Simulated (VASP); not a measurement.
# Be3CdSe4 (P1) in VASP: relaxation of cell and atoms with PBE

Aim: the relaxation of cell and atoms of Be3CdSe4 with PBE.

Everything below comes from runs of VASP 6.6.1. Logs are shortened: lines on timing, memory, paths and dates and some standing lists are left out, and cuts for length are marked.

**1. Starting point**

The typed cell holds 8 atoms: a = 3.796 Å, b = 3.849 Å, c = 10.999 Å, α = 88.41°, β = 89.38°, γ = 90.59°.

The cell was built by a generator and needn't be a form met in nature.

**2. Relaxation of cell and atoms, PBE**

Input file INCAR:

```
PREC     = Normal         # precision mode
ENCUT    = 520            # plane-wave cutoff, eV
EDIFF    = 1E-5           # SCF threshold, eV
ISMEAR   = 0              # smearing method
SIGMA    = 0.05           # smearing width, eV
LREAL    = Auto         
LASPH    = T              # aspherical terms in the spheres
NELM     = 80             # most SCF steps
ALGO     = Fast           # electronic algorithm
ISIF     = 3              # what is computed and relaxed
LWAVE    = F              # write WAVECAR
LCHARG   = F              # write CHGCAR
GGA      = PE             # functional
IBRION   = 2              # ionic algorithm
NSW      = 110            # ionic steps
EDIFFG   = -0.03          # ionic threshold
ISYM     = 0
```

Input file KPOINTS:

```
Automatic mesh
0
Gamma
  5 5 2
```

Input file POSCAR:

```
Be3CdSe4
1.0
    3.7958315900     -0.0196909700      0.0204312500
   -0.0196909700      3.8481679500      0.0527305900
    0.0602594400      0.1555223100     10.9982004800
Be Cd Se
3 1 4
Direct
    0.4875066800      0.4664495000      0.2600135000
    0.5052746800      0.5137816900      0.7062469100
    0.9714310700      0.0224313200      0.5144290900
    0.9855333400      0.9926305600      0.9896224600
    0.5165495600      0.9790582600      0.3742411600
    0.9711901700      0.5123426700      0.6253407000
    0.4829788500      0.9969004800      0.8441233000
    0.0177275300      0.5690763300      0.1730964800
```

Potentials or basis: VASP PAW PBE potentials, release 64 (Be, Cd, Se).

Run with:

```bash
$ cat potpaw_PBE.64/Be/POTCAR potpaw_PBE.64/Cd/POTCAR potpaw_PBE.64/Se/POTCAR > POTCAR
$ mpirun -np 1 vasp_std > vasp.out
```

OUTCAR:

```text
PREC = Normal
   ENCUT = 520
   EDIFF = 1E-5
   ISMEAR = 0
   LREAL = Auto
   LASPH = T
   NELM = 80
   ISIF = 3
   GGA = PE
   IBRION = 2
   NSW = 110
   EDIFFG = -0.03
   ISYM = 0

 ion  position               nearest neighbor table
   1  0.488  0.466  0.260-   8 2.07   5 2.23   8 2.25   5 2.37
   2  0.505  0.514  0.706-   6 1.97   6 2.22   7 2.43   7 2.47
   3  0.971  0.022  0.514-   6 2.27   6 2.28   5 2.34   5 2.58
   4  0.986  0.993  0.990-   7 2.46   7 2.50   8 2.56   8 3.04
   5  0.517  0.979  0.374-   1 2.23   3 2.34   1 2.37   3 2.58
   6  0.971  0.512  0.625-   2 1.97   2 2.22   3 2.27   3 2.28
   7  0.483  0.997  0.844-   2 2.43   4 2.46   2 2.47   4 2.50
   8  0.018  0.569  0.173-   1 2.07   1 2.25   4 2.56   4 3.04

IMPORTANT INFORMATION: All symmetrisations will be switched off!
NOSYMM: (Re-)initialisation of all symmetry stuff for point group C_1.

----------------------------------------------------------------------------------------

                                     Primitive cell

  volume of cell :     160.6104

  direct lattice vectors                    reciprocal lattice vectors
     3.795831590 -0.019690970  0.020431250     0.263461854  0.001368172 -0.001462862
    -0.019690970  3.848167950  0.052730590     0.001368172  0.259921386 -0.003682968
     0.060259440  0.155522310 10.998200480    -0.000495990 -0.001248728  0.090944341

  length of vectors
     3.795937648  3.848579585 10.999465086     0.263469468  0.259951078  0.090954266

  position of ions in fractional coordinates (direct lattice)
     0.487506680  0.466449500  0.260013500
     0.505274680  0.513781690  0.706246910
     0.971431070  0.022431320  0.514429090
     0.985533340  0.992630560  0.989622460
     0.516549560  0.979058260  0.374241160
     0.971190170  0.512342670  0.625340700
     0.482978850  0.996900480  0.844123300
     0.017727530  0.569076330  0.173096480

  ion indices of the primitive-cell ions
   primitive index   ion index
                 1           1
                 2           2
                 3           3
                 4           4
                 5           5
                 6           6
                 7           7
                 8           8

----------------------------------------------------------------------------------------

 KPOINTS: Automatic mesh

Automatic generation of k-mesh.
 Grid dimensions read from file:
 generate k-points for:    5    5    2

 Generating k-lattice:

  Cartesian coordinates                     Fractional coordinates (reciprocal lattice)
     0.052692371  0.000273634 -0.000292572     0.200000000 -0.000000000 -0.000000000
     0.000273634  0.051984277 -0.000736594     0.000000000  0.200000000  0.000000000
    -0.000247995 -0.000624364  0.045472170     0.000000000  0.000000000  0.500000000

  Length of vectors
     0.052693894  0.051990216  0.045477133

  Shift w.r.t. Gamma in fractional coordinates (k-lattice)
     0.000000000  0.000000000  0.000000000

 Subroutine IBZKPT returns following result:
 ===========================================

 Found     26 irreducible k-points:

 Following reciprocal coordinates:
            Coordinates               Weight
  0.000000  0.000000  0.000000      1.000000
  0.200000  0.000000  0.000000      2.000000
  0.400000  0.000000  0.000000      2.000000
 -0.000000  0.200000 -0.000000      2.000000
  0.200000  0.200000  0.000000      2.000000
  0.400000  0.200000 -0.000000      2.000000
[... 16 lines left out ...]
  0.200000  0.400000  0.500000      2.000000
  0.400000  0.400000  0.500000      2.000000
 [... further k-points ...]
   k-points           NKPTS =     26   k-points in BZ     NKDIM =     26   number of bands    NBANDS=     26
   number of dos      NEDOS =    301   number of ions     NIONS =      8
   total plane-waves  NPLWV =  36864
   dimension x,y,z NGX =    24 NGY =   24 NGZ =   64
   dimension x,y,z NGXF=    48 NGYF=   48 NGZF=  128
   ions per type =               3   1   4
   NGX,Y,Z   is equivalent  to a cutoff of  10.51, 10.37,  9.67 a.u.
   NGXF,Y,Z  is equivalent  to a cutoff of  21.02, 20.73, 19.35 a.u.
 SYSTEM =  unknown system
   PREC   = normal    normal or accurate (medium, high low for compatibility)
   ISTART =      0    job   : 0-new  1-cont  2-samecut
   ICHARG =      2    charge: 1-file 2-atom 10-const
   ISPIN  =      1    spin polarized calculation?
   LNONCOLLINEAR =      F non collinear calculations
   LSORBIT =      F    spin-orbit coupling
   LASPH  =      T    aspherical Exc in radial PAW
   ENCUT  =  520.0 eV  38.22 Ry    6.18 a.u.   7.06  7.16 20.45*2*pi/ulx,y,z
   NELM   =     80;   NELMIN=  2; NELMDL= -5     # of ELM steps
   EDIFF  = 0.1E-04   stopping-criterion for ELM
   LREAL  =      T    real-space projection
   EDIFFG = -.3E-01   stopping-criterion for IOM
   NSW    =    110    number of steps for IOM
   IBRION =      2    ionic relax: 0-MD 1-quasi-New 2-CG
   NFREE  =      1    steps in history (QN), initial steepest desc. (CG)
   ISIF   =      3    stress and relaxation
   ISYM   =      0    0-nonsym 1-usesym 2-fastsym
   POTIM  = 0.5000    time-step for ionic-motion
   TEBEG  =    0.0;   TEEND  =   0.0 temperature during run
   PSTRESS=    0.0 pullay stress
   NELECT =      42.0000    total number of electrons
   NUPDOWN=      -1.0000    fix difference up-down
   EMIN   =  10.00;   EMAX   =-10.00  energy-range for DOS
   EFERMI =   0.00;   METHOD = LEGACY
   ISMEAR =     0;   SIGMA  =   0.05  broadening in eV -4-tet -1-fermi 0-gaus
   EFERMI_NEDOS =   21; number of points for ismear=-14 and -15
   IALGO  =     68    algorithm
   IMIX   =      4    mixing-type and parameters
     AMIX     =   0.40;   BMIX     =  1.00
     AMIX_MAG =   1.60;   BMIX_MAG =  1.00
  volume/ion in A,a.u.               =      20.08       135.48
  Fermi-wavevector in a.u.,A,eV,Ry     =   1.046887  1.978331 14.911624  1.095973
  Thomas-Fermi vector in A             =   2.181745
   LORBIT       =      0    0 simple, 1 ext, 2 COOP (PROOUT), +10 PAW based schemes
   GGA     = PE    functional components
   LHFCALC =     F    Hartree Fock is set to
   AEXX    =    0.0000 exact exchange contribution
   IVDW    =     0    specifies the selected vdW correction
   LEPSILON=     F    determine dielectric tensor
   LRPA    =     F    only Hartree local field effects (RPA)
 conjugate gradient relaxation of ions
 non-spin polarized calculation
 RMM-DIIS sequential band-by-band and
 Gauss-broadening in eV      SIGMA  =   0.05
  energy-cutoff  :      520.00
  volume of cell :      160.61
 maximum number of plane-waves:      4349
   NGX = 15   NGY = 15   NGZ = 41

--------------------------------------- Ionic step        1  -------------------------------------------

 number of electron      42.0000002 magnetization

 Free energy of the ion-electron system (eV)
  ---------------------------------------------------
  ext. energy  EPLUGINS =         0.00000000
  ---------------------------------------------------
  free energy    TOTEN  =       -30.05515964 eV

  energy without entropy =      -30.05515964  energy(sigma->0) =      -30.05515964

------------------------ aborting loop because EDIFF is reached ----------------------------------------

  FORCE on cell =-STRESS in cart. coord.  units (eV):
  Direction    XX          YY          ZZ          XY          YZ          ZX
  --------------------------------------------------------------------------------------
  -------------------------------------------------------------------------------------
  Total        7.8780371     -1.8366234      2.2247808     -0.1121884     -1.8533211     -1.4497315
  in kB       78.5877507    -18.3213285     22.1934112     -1.1191414    -18.4878967    -14.4618685
  external PRESSURE =      27.4866111 kB  Pullay stress =       0.0000000 kB
[... 107 lines left out ...]
  FREE ENERGIE OF THE ION-ELECTRON SYSTEM (eV)
  ---------------------------------------------------
  free  energy   TOTEN  =       -31.1234728910 eV

  energy  without entropy=      -31.1234728910  energy(sigma->0) =      -31.12347289

[... ionic steps 4 to 19 ...]

--------------------------------------- Ionic step       20  -------------------------------------------

 number of electron      42.0000002 magnetization

------------------------ aborting loop because EDIFF is reached ----------------------------------------

  FORCE on cell =-STRESS in cart. coord.  units (eV):
  Direction    XX          YY          ZZ          XY          YZ          ZX
  --------------------------------------------------------------------------------------
  -------------------------------------------------------------------------------------
  Total        0.0059362     -0.0757176     -0.0169656      0.0039784      0.0050109     -0.0163364
  in kB        0.0592265     -0.7554501     -0.1692688      0.0396930      0.0499952     -0.1629911
  external PRESSURE =      -0.2884975 kB  Pullay stress =       0.0000000 kB
[... 69 lines left out ...]
  energy  without entropy=      -31.5970522697  energy(sigma->0) =      -31.59705227

--------------------------------------- Ionic step       22  -------------------------------------------

 number of electron      42.0000003 magnetization

 Free energy of the ion-electron system (eV)
  ---------------------------------------------------
  ext. energy  EPLUGINS =         0.00000000
  ---------------------------------------------------
  free energy    TOTEN  =       -31.59730374 eV

  energy without entropy =      -31.59730374  energy(sigma->0) =      -31.59730374

 E-fermi :   2.8871     XC(G=0):  -9.2330

 val. band max:        2.6738929981   @ k =   0.0000   0.0000   0.0000
 cond. band min:       4.8238348916   @ k =   0.0000   0.0000   0.0000
 fundamental gap:      2.1499418935
 Fermi energy:         2.8870801623

 k-point     1 :       0.0000    0.0000    0.0000
  band No.  band energies     occupation
      1     -10.9253      2.00000
      2     -10.4364      2.00000
      3     -10.0601      2.00000
      4      -9.4416      2.00000
      5      -5.5288      2.00000
      6      -5.4281      2.00000
[... 685 lines left out ...]
     25       6.4845      0.00000
     26       6.9987      0.00000

 [... further k-points ...]

------------------------ aborting loop because EDIFF is reached ----------------------------------------

  FORCE on cell =-STRESS in cart. coord.  units (eV):
  Direction    XX          YY          ZZ          XY          YZ          ZX
  --------------------------------------------------------------------------------------
  -------------------------------------------------------------------------------------
  Total       -0.0001121      0.0047533      0.0244264      0.0044346     -0.0144947     -0.0342386
  in kB       -0.0011191      0.0474625      0.2439043      0.0442805     -0.1447333     -0.3418818
  external PRESSURE =       0.0967492 kB  Pullay stress =       0.0000000 kB
[... 23 lines left out ...]
  FREE ENERGIE OF THE ION-ELECTRON SYSTEM (eV)
  ---------------------------------------------------
  free  energy   TOTEN  =       -31.5973037355 eV

  energy  without entropy=      -31.5973037355  energy(sigma->0) =      -31.59730374

 reached required accuracy - stopping structural energy minimisation
```

Run time: 7.3 min. Hardware: 1 thread of Intel Xeon Platinum 8488C (Sapphire Rapids), shared host; peak memory 0.23 GiB.

Results:

- Free energy: -31.5973 eV
- Relaxed volume: 20.06 Å³/atom
- Relaxed cell: a = 3.791 Å, b = 3.790 Å, c = 11.166 Å, α = 90.00°, β = 89.92°, γ = 89.99°
- Space group after relaxing (to 0.05 Å): C2 (No. 5)
- Energy gained by relaxing: 192.8 meV/atom
- Ionic steps: 22
- Pressure after relaxing: 0.0 GPa
- Largest force after relaxing: 0.024 eV/Å
- Band gap on the k mesh: 2.15 eV, direct

Forces on the atoms (eV/Å):
```
Be  -0.006  0.001  0.009
Be  -0.010 -0.004  0.002
Be  -0.017  0.012 -0.004
Cd  -0.003  0.018  0.000
Se   0.012 -0.013 -0.001
Se   0.018  0.009  0.003
Se   0.018 -0.003  0.000
Se  -0.012 -0.020 -0.008
```

Step by step:
```
step  energy change (eV)  largest force (eV/Å)  pressure (GPa)  volume (Å³)
   1              0.0000                3.5068            2.75       160.61
   2             -1.0639                1.2172           -2.38       168.58
   3             -1.0683                1.2040           -2.57       169.23
   4             -1.3600                0.7626           -0.53       162.34
   5             -1.4081                0.5631            1.04       158.41
   6             -1.5040                0.2856            0.33       159.80
   7             -1.5084                0.2984            0.21       160.14
   8             -1.5268                0.1697           -0.18       161.00
   9             -1.5286                0.1706           -0.37       161.44
  10             -1.5287                0.1680           -0.34       161.37
  11             -1.5338                0.1094            0.06       160.30
  12             -1.5341                0.0887            0.30       159.80
  13             -1.5372                0.0697            0.08       160.31
  14             -1.5375                0.0927           -0.06       160.65
  15             -1.5403                0.0556           -0.10       160.76
  16             -1.5409                0.0619           -0.13       160.82
  17             -1.5409                0.0673           -0.12       160.83
  18             -1.5415                0.0405            0.13       160.21
  19             -1.5416                0.0300            0.11       160.35
  20             -1.5419                0.0418           -0.03       160.58
  21             -1.5419                0.0392           -0.05       160.55
  22             -1.5421                0.0244            0.01       160.45
```

Final structure:
```
Be Cd Se
1.0
     3.79142    0.00126    0.00270
    -0.00066    3.79026   -0.00001
     0.00779   -0.00031   11.16556
Be Cd Se
3 1 4
Direct
  0.49589 0.50686 0.27221
  0.49089 0.50654 0.72453
  0.99381 0.00424 0.49842
  0.98809 0.00838 0.99846
  0.49390 0.00665 0.38564
  0.99097 0.50456 0.61103
  0.48890 0.00693 0.83422
  0.99574 0.50851 0.16262
```

Levels at points of the mesh, in eV from the valence-band top:
```tsv
k point	band 17	band 18	band 19	band 20	band 21	band 22	band 23	band 24	band 25	band 26
(0.00, 0.00, 0.00)	-1.28	-1.28	-0.53	0.00	0.00	2.15	2.52	3.25	3.89	3.90
(0.00, 0.00, 0.50)	-1.53	-1.00	-1.00	-0.18	-0.18	2.50	2.89	3.14	3.85	4.16
```

Caveat: an odd mesh through Γ misses points on the zone boundary, where band edges often lie.

Refining the calculation:

The output of the VASP run above holds a warning:

```
You have a (more or less) 'small supercell' and for smaller cells
it is recommended to use the reciprocal-space projection scheme!
The real-space optimization is not efficient for small cells and it
is also less accurate ...
Therefore, set LREAL=.FALSE. in the INCAR file.
```

LREAL = Auto evaluates the projectors on a real-space grid. That approximation is meant to save time in large cells, and LREAL = .FALSE. avoids its error.

So the calculation was run again with this line in the INCAR, and nothing else changed:

```
LREAL = .FALSE.
```

The warning no longer appears.

|  | first run | second run |
| --- | --- | --- |
| energy per atom, σ → 0 (eV) | -3.9497 | -3.9497 |
| relaxed volume per atom (Å³) | 20.06 | 20.08 |
| relaxed length of the first cell vector (Å) | 3.791 | 3.793 |
| relaxed length of the second cell vector (Å) | 3.790 | 3.792 |
| relaxed length of the third cell vector (Å) | 11.166 | 11.167 |
| gap on the k mesh (eV) | 2.15 | 2.15 |

Here the values hardly move, which could only be known by checking.

Both runs used VASP 6.6.1, the later one in a build with local bug fixes. The second took 6.4 min on one core of an Intel Xeon 6975P-C, on a shared host.
